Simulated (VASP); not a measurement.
Crystal: Si.

```xyz
4
Lattice="2.7692 0.0000 0.0000 -1.3846 2.3982 0.0000 0.0000 0.0000 9.0441" Properties=species:S:1:pos:R:3 pbc="T T T"
Si    0.0000    0.0000    0.0000
Si    0.0000    0.0000    4.5221
Si    0.0000    1.5988    2.2610
Si    1.3846    0.7994    6.7831
```

This isn't the form of Si at room conditions, which is diamond.

| Quantity | Value |
| --- | --- |
| Program | VASP 6.6.1 |
| Task | relaxation of cell and atoms |
| Functional | RPBE |
| Potentials or basis | VASP PAW PBE potentials, release 64 (Si) |
| Cutoff | 600 eV |
| k mesh | 13 × 13 × 4 |
| Occupations | fermi-dirac, width 0.1 eV |
| Spin | no spin polarisation |

At the start: pressure -2.5 GPa; volume 15.02 Å³/atom.

How do energy, volume and symmetry change on relaxing?

Over 6 steps the energy falls by 4.6 meV/atom and the volume is 14.53 Å³/atom (-3.2 %); space group P6_3/mmc (No. 194, to 0.1 Å) before and after.

The path:
```
step  energy change (eV)  largest force (eV/Å)  pressure (GPa)  volume (Å³)
   1              0.0000                0.0000           -2.50        60.06
   2             -0.0170                0.0000            0.18        58.05
   3             -0.0170                0.0000            0.14        58.08
   4             -0.0181                0.0000            0.11        58.10
   5             -0.0185                0.0000            0.10        58.12
   6             -0.0185                0.0000            0.10        58.12
```

Final structure:
```
Si
1.0
     2.72443    0.00000    0.00000
    -1.36222    2.35943    0.00000
     0.00000    0.00000    9.04102
Si
4
Cartesian
  0.0000 0.0000 0.0000
  -1.3622 2.3594 4.5205
  0.0000 1.5730 2.2603
  1.3622 0.7865 6.7808
```

Caveat: the highest band isn't always empty, so the run may have too few bands; the PAW data sets were made with another functional, which shifts forces and pressure a little.

Timing: the RPBE cell relaxation behind this (4 atoms in its input) took 1.8 min (wall time) on one MPI rank of Intel Xeon Platinum 8375C (Ice Lake). Launch command: `mpirun -np 1 vasp_std > vasp.out`. The host was shared, so the time is rough.

Checking the settings:

The output of the VASP run above holds a warning:

```
Your highest band is occupied at some k-points! Unless you are
performing a calculation for an insulator or semiconductor, without
unoccupied bands, you have included TOO FEW BANDS!! Please increase
the parameter NBANDS in file INCAR to ensure that the highest band
is unoccupied at all k-points. It is always recommended to include
a few unoccupied bands to accelerate the convergence of
molecular-dynamics runs (even for insulators or semiconductors),
since the presence of unoccupied bands improves wavefunction
prediction and helps to suppress 'band-crossings'.
```

With 12 bands the highest one wasn't always empty. A run without an empty band can't tell whether further states should be occupied, and if they should, its results are off.

So the calculation was run again with this line in the INCAR, and nothing else changed:

```
NBANDS = 18
```

The warning no longer appears.

|  | first run | second run |
| --- | --- | --- |
| relaxed volume per atom (Å³) | 14.53 | 14.53 |
| relaxed length of the first cell vector (Å) | 2.724 | 2.724 |
| relaxed length of the third cell vector (Å) | 9.041 | 9.041 |

Here the values hardly move, which could only be known by checking.

Both runs used VASP 6.6.1, the later one in a build with local bug fixes. The second took 88 s on one core of an Intel Xeon 6975P-C, on a shared host.
